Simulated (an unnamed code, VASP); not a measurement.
# TaAu (Au-Ta-Ta-Au stack, (111) layers) in two plane-wave programs, part 3 of 3

Aim: how closely do two programs agree when they are given the same cell, functional and k mesh? The cell is taken from a series of runs on this material, whose earlier steps may have relaxed, scaled, displaced or heated it; both programs get it as it stands.

VASP 6.6.1 and the unnamed code.

So far: Starting point; the unnamed code: zone-centre phonons, LDA; VASP: zone-centre phonons, LDA.

## Step 3: VASP: zone-centre phonons, LDA (continued)

Level of this step: LDA; plane waves and PAW (Au, Ta_pv) (VASP).

Numbers of over 12 decimals in the logs are rounded to 6 here.

Parts of OUTCAR (step 3):

```text
ion  position               nearest neighbor table
   1  0.000  0.000  0.144-   3 2.85   3 2.85   3 2.85
   2  0.000  0.000  0.332-   4 2.85   4 2.85   4 2.85
   3  0.333  0.667  0.205-   1 2.85   1 2.85   1 2.85   4 3.01   4 3.01   4 3.01
   4  0.667  0.333  0.271-   2 2.85   2 2.85   2 2.85   3 3.01   3 3.01   3 3.01

  LATTYP: Found a hexagonal cell.
 ALAT       =     2.8264325934
 C/A-ratio  =    13.5317141378

 Subroutine GETGRP returns: Found 12 space group operations
 (whereof  6 operations were pure point group operations)

The static configuration has the point symmetry C_3v.
 The point group associated with its full space group is D_3d.

 Found      7 irreducible k-points:

   k-points           NKPTS =      7   k-points in BZ     NKDIM =      7   number of bands    NBANDS=     28

   dimension x,y,z NGX =    24 NGY =   24 NGZ =  280
   dimension x,y,z NGXF=    48 NGYF=   48 NGZF=  560

   ENCUT  =  500.0 eV  36.75 Ry    6.06 a.u.   5.15  5.15 69.73*2*pi/ulx,y,z

   NELECT =      44.0000    total number of electrons

 k-points in reciprocal lattice and weights: Automatic mesh
   0.00000000  0.00000000  0.00000000       0.028
   0.16666667 -0.00000000  0.00000000       0.167
   0.33333333  0.00000000  0.00000000       0.167
   0.50000000 -0.00000000  0.00000000       0.083
   0.16666667  0.16666667  0.00000000       0.167
   0.33333333  0.16666667  0.00000000       0.333
   0.33333333  0.33333333  0.00000000       0.056

 dipolmoment           0.000000      0.000000     -0.000001 electrons x Angstroem

 average (electrostatic) potential at core
       1 -75.6444       2 -75.6444       3 -44.3525       4 -44.3525

  Total       -0.0586196     -0.0586196      0.6311718     -0.0000000      0.0000000     -0.0000000
  in kB       -0.3549393     -0.3549393      3.8217199     -0.0000000      0.0000000     -0.0000000
  external PRESSURE =       1.0372804 kB  Pullay stress =       0.0000000 kB

  energy-cutoff  :      500.00
  volume of cell :      264.61
      direct lattice vectors                 reciprocal lattice vectors
     2.826432593  0.000002767  0.000000000     0.353802683  0.204268536  0.000000000
    -1.413218693  2.447761044  0.000000000    -0.000000400  0.408536379  0.000000000
     0.000000000  0.000000000 38.246477884     0.000000000  0.000000000  0.026146198

 POSITION                                       TOTAL-FORCE (eV/Angst)
 -----------------------------------------------------------------------------------
      0.00000      0.00000      5.51385         0.000000      0.000000     -0.055984
      0.00000      0.00000     12.70939        -0.000000     -0.000000      0.055984
     -0.00000      1.63184      7.84447         0.000000     -0.000000     -0.105040
      1.41322      0.81592     10.37877         0.000000      0.000000      0.105040
 -----------------------------------------------------------------------------------
    total drift:                               -0.000000     -0.000000     -0.000083

 Eigenvectors and eigenvalues of the dynamical matrix
 ----------------------------------------------------

   1 f  =    5.263826 THz    33.073596 2PiTHz  175.582346 cm-1    21.769427 meV
             X         Y         Z           dx          dy          dz
      0.000000  0.000000  5.513847     0.000000   -0.000000    0.204427
      0.000000  0.000000 12.709393    -0.000000   -0.000000   -0.204427
     -0.000002  1.631842  7.844467    -0.000000    0.000000   -0.676912
      1.413215  0.815922 10.378773    -0.000000    0.000000    0.676912

   2 f  =    4.294200 THz    26.981252 2PiTHz  143.239080 cm-1    17.759375 meV
             X         Y         Z           dx          dy          dz
      0.000000  0.000000  5.513847     0.000000   -0.000000    0.222509
      0.000000  0.000000 12.709393     0.000000   -0.000000    0.222509
     -0.000002  1.631842  7.844467    -0.000000    0.000000   -0.671185
      1.413215  0.815922 10.378773    -0.000000    0.000000   -0.671185

   3 f  =    2.137533 THz    13.430515 2PiTHz   71.300420 cm-1     8.840121 meV
             X         Y         Z           dx          dy          dz
      0.000000  0.000000  5.513847    -0.000000   -0.000000    0.676912
      0.000000  0.000000 12.709393    -0.000000   -0.000000   -0.676912
     -0.000002  1.631842  7.844467     0.000000    0.000000    0.204427
      1.413215  0.815922 10.378773     0.000000    0.000000   -0.204427

   4 f  =    1.834775 THz    11.528229 2PiTHz   61.201496 cm-1     7.588015 meV
             X         Y         Z           dx          dy          dz
      0.000000  0.000000  5.513847     0.482342    0.071631    0.000000
      0.000000  0.000000 12.709393     0.482342    0.071631   -0.000000
     -0.000002  1.631842  7.844467    -0.506515   -0.075221    0.000000
      1.413215  0.815922 10.378773    -0.506515   -0.075221   -0.000000

   5 f  =    1.834775 THz    11.528229 2PiTHz   61.201496 cm-1     7.588015 meV
             X         Y         Z           dx          dy          dz
      0.000000  0.000000  5.513847     0.071631   -0.482342   -0.000000
      0.000000  0.000000 12.709393     0.071631   -0.482342   -0.000000
     -0.000002  1.631842  7.844467    -0.075221    0.506515   -0.000000
      1.413215  0.815922 10.378773    -0.075221    0.506515   -0.000000

   6 f  =    1.400743 THz     8.801128 2PiTHz   46.723756 cm-1     5.793005 meV
             X         Y         Z           dx          dy          dz
      0.000000  0.000000  5.513847     0.658336    0.097768   -0.000000
      0.000000  0.000000 12.709393    -0.658336   -0.097768    0.000000
     -0.000002  1.631842  7.844467    -0.236229   -0.035082   -0.000000
      1.413215  0.815922 10.378773     0.236229    0.035082    0.000000

   7 f  =    1.400743 THz     8.801128 2PiTHz   46.723756 cm-1     5.793005 meV
             X         Y         Z           dx          dy          dz
      0.000000  0.000000  5.513847    -0.097768    0.658336    0.000000
      0.000000  0.000000 12.709393     0.097768   -0.658336   -0.000000
     -0.000002  1.631842  7.844467     0.035082   -0.236229   -0.000000
      1.413215  0.815922 10.378773    -0.035082    0.236229   -0.000000

   8 f/i=    0.005948 THz     0.037370 2PiTHz    0.198391 cm-1     0.024597 meV
             X         Y         Z           dx          dy          dz
      0.000000  0.000000  5.513847     0.274771    0.432107   -0.000000
      0.000000  0.000000 12.709393     0.274771    0.432107   -0.000000
     -0.000002  1.631842  7.844467     0.261658    0.411485   -0.000000
      1.413215  0.815922 10.378773     0.261658    0.411485    0.000000

   9 f/i=    0.005948 THz     0.037370 2PiTHz    0.198391 cm-1     0.024597 meV
             X         Y         Z           dx          dy          dz
      0.000000  0.000000  5.513847    -0.432107    0.274771    0.000000
      0.000000  0.000000 12.709393    -0.432107    0.274771   -0.000000
     -0.000002  1.631842  7.844467    -0.411485    0.261658    0.000000
      1.413215  0.815922 10.378773    -0.411485    0.261658   -0.000000

  10 f/i=    1.422004 THz     8.934717 2PiTHz   47.432963 cm-1     5.880935 meV
             X         Y         Z           dx          dy          dz
      0.000000  0.000000  5.513847     0.035082   -0.236229   -0.000000
      0.000000  0.000000 12.709393    -0.035082    0.236229   -0.000000
     -0.000002  1.631842  7.844467     0.097769   -0.658336   -0.000000
      1.413215  0.815922 10.378773    -0.097769    0.658336   -0.000000

  11 f/i=    1.422004 THz     8.934717 2PiTHz   47.432963 cm-1     5.880935 meV
             X         Y         Z           dx          dy          dz
      0.000000  0.000000  5.513847     0.236229    0.035082    0.000000
      0.000000  0.000000 12.709393    -0.236229   -0.035082   -0.000000
     -0.000002  1.631842  7.844467     0.658336    0.097769    0.000000
      1.413215  0.815922 10.378773    -0.658336   -0.097769   -0.000000

  12 f/i=    2.043094 THz    12.837139 2PiTHz   68.150282 cm-1     8.449554 meV
             X         Y         Z           dx          dy          dz
      0.000000  0.000000  5.513847    -0.000000    0.000000   -0.671185
      0.000000  0.000000 12.709393     0.000000   -0.000000   -0.671185
     -0.000002  1.631842  7.844467    -0.000000    0.000000   -0.222509
      1.413215  0.815922 10.378773     0.000000   -0.000000   -0.222509

 ELASTIC MODULI CONTR FROM IONIC RELAXATION (kBar)
 Direction    XX          YY          ZZ          XY          YZ          ZX
 --------------------------------------------------------------------------------
 XX        -104.1667     -4.0599    -58.8102     -0.0000     60.7323     -0.0003
 YY          -4.0599   -104.1667    -58.8102     -0.0000    -60.7323      0.0003
 ZZ         -58.8102    -58.8102   -204.2412     -0.0000     -0.0000     -0.0000
 XY          -0.0000     -0.0000     -0.0000    -50.0534      0.0002     85.3242
 YZ          60.7323    -60.7323     -0.0000      0.0002    -73.6895     -0.0000
 ZX          -0.0003      0.0003     -0.0000     85.3242     -0.0000   -145.4490
 --------------------------------------------------------------------------------

 vacuum level on the upper side and lower side of the slab         3.381         3.381
```

Energies printed during the response cycles are not total energies of the cell.

## Step 4: Differences

Known differences besides the potentials themselves: the two LDA forms differ slightly; the unnamed code cuts the interaction across the vacuum, VASP repeats the sheet with a dipole correction (LDIPOL); VASP's run holds the zone centre alone; the data sets hold 64 valence electrons in the unnamed code (on its PAW soft_1 files) and 44 in VASP; the cutoff is 420 eV in the unnamed code and 500 eV in VASP; VASP's log shows a relativistic correction to its local exchange, the unnamed code's none. Total energies have different zeros and are not compared.

Compared:

```
                              quantity  unnamed  VASP  difference
frequency 3 of the sorted lists (cm⁻¹)     0.0  -47.4       +47.4
```

That frequency is where the two lists differ most. Here are all the zone-centre modes by rising frequency (cm⁻¹; imaginary ones negative). Three are rigid translations and should lie at zero:

| program | modes |
| --- | --- |
| unnamed code | -47.7, -47.7, 0.0, 0.0, 0.0, 46.5, 46.5, 60.8, 60.8, 70.5, 121.2, 174.0 |
| VASP | -68.2, -47.4, -47.4, -0.2, -0.2, 46.7, 46.7, 61.2, 61.2, 71.3, 143.2, 175.6 |

Not compared: the zone-centre modes one by one (VASP has an acoustic mode far from zero). Where the cell holds vacuum, a pressure given here is an average over it and none of the material.

## Step 5: Further runs

Further runs change the set-up of one program: the unnamed code's method, potentials or start, or VASP's data sets, cutoff or form of LDA. The table gives that difference for each run.

```csv
run,frequency 3 of the sorted lists (cm⁻¹)
as above,47
VASP with the data sets Au_sv_GW and Ta_sv_GW,58
```

## Step 6: Results

| Property | Result |
| --- | --- |
| difference in frequency 3 of the sorted lists (zone-centre phonons, LDA) | 47 cm⁻¹ |

In words: The difference in frequency 3 of the sorted lists is 47 cm⁻¹ (zone-centre phonons, LDA). The data sets hold unlike numbers of valence electrons (64 in the unnamed code and 44 in VASP), so part of the differences may come from the potentials. For zone-centre phonons, LDA, no further run moves any of the tabulated differences by more than a quarter of its size. Such differences can come from data sets, numerical settings and the points named under the comparisons, not from the functional's error against experiment.

## Rerun: the dipole correction in a response run

The input of VASP's phonon run of TaAu at LDA with Au + Ta_pv combines linear response (IBRION = 8) with the dipole correction (LDIPOL). VASP doesn't warn of that, but in this version the combination can spoil the modes that move atoms along the normal. The modes show it: a free slab can be moved in any direction at no cost, so three of them must be zero, yet only two lie within 10 cm⁻¹ of zero.

The rerun leaves the dipole correction out. Changes to INCAR:

```diff
-LDIPOL = .TRUE.
-IDIPOL = 3
-DIPOL = 0.5 0.5 0.238
-LVHAR = .TRUE.
```

The runs of the test:

| run | LDIPOL |
| --- | --- |
| first run | on |
| rerun | off |
| finite displacements | on |

The modes in cm⁻¹, with imaginary ones negative and each column sorted, so that a row need not be the same vibration throughout:

| no. | first run | rerun | finite displacements | unnamed code, unchanged |
| --- | --- | --- | --- | --- |
| 1 | -68.2 | -47.4 | -47.3 | -47.7 |
| 2 | -47.4 | -47.4 | -47.3 | -47.7 |
| 3 | -47.4 | -0.2 | -0.1 | 0.0 |
| 4 | -0.2 | -0.2 | -0.1 | 0.0 |
| 5 | -0.2 | 0.0 | 0.0 | 0.0 |
| 6 | 46.7 | 46.7 | 46.7 | 46.5 |
| 7 | 46.7 | 46.7 | 46.7 | 46.5 |
| 8 | 61.2 | 61.2 | 61.1 | 60.8 |
| 9 | 61.2 | 61.2 | 61.1 | 60.8 |
| 10 | 71.3 | 71.4 | 71.3 | 70.5 |
| 11 | 143.2 | 122.7 | 122.9 | 121.2 |
| 12 | 175.6 | 175.3 | 175.3 | 174.0 |

Finite displacements (IBRION = 6) are an independent check, and do work with the dipole correction. Row by row, the rerun and that check differ by at most 0.2 cm⁻¹. The first run was on 2 MPI ranks of AMD EPYC 7B13 (Zen 3), shared host. The new runs used another build of VASP 6.6.1, on 4 MPI ranks of AMD EPYC (Zen 3) in a virtual machine, shared host.

The same test was made on these other runs of the study (modes are numbered from the lowest):

| run | quantity | first | rerun |
| --- | --- | --- | --- |
| LDA phonon run, Au_sv_GW + Ta_sv_GW | mode 1 (cm⁻¹) | -98.1 | -48.0 |
|  | mode 3 (cm⁻¹) | -58.2 | 0.0 |

The run with the data sets Au_sv_GW and Ta_sv_GW had the dipole correction on too, so the difference in frequency given for it above doesn't measure what the data sets change. Leaving the correction out isn't enough on that run's build of VASP, whose linear response has a second fault on this input. The rerun's build doesn't show it. Row by row, its rerun and the unnamed code differ by at most 1.1 cm⁻¹.

Row by row, the first run and the rerun differ most at no. 1 (-68.2 against -47.4 cm⁻¹), no. 3 (-47.4 against -0.2 cm⁻¹) and no. 11 (143.2 against 122.7 cm⁻¹). Row by row, the rerun and the unnamed code differ by at most 1.5 cm⁻¹. These values supersede the first ones. Other numbers and conclusions that rest on the first run may be off too.

[Lines on the potential files, build, host, timing and source positions are cut from VASP's logs without a mark.]

[Logs are printed without paths, hosts, clocks, repeated set-up lines and the standing remarks that a program may print on its own settings, such as how far it seeks lower states.]

[Hosts, paths, dates, database ids (printed as entryN), source tags and the programs' standing remarks are cut or masked in the printed files.]

[VASP runs that did not converge can be left out without a line of their own.]
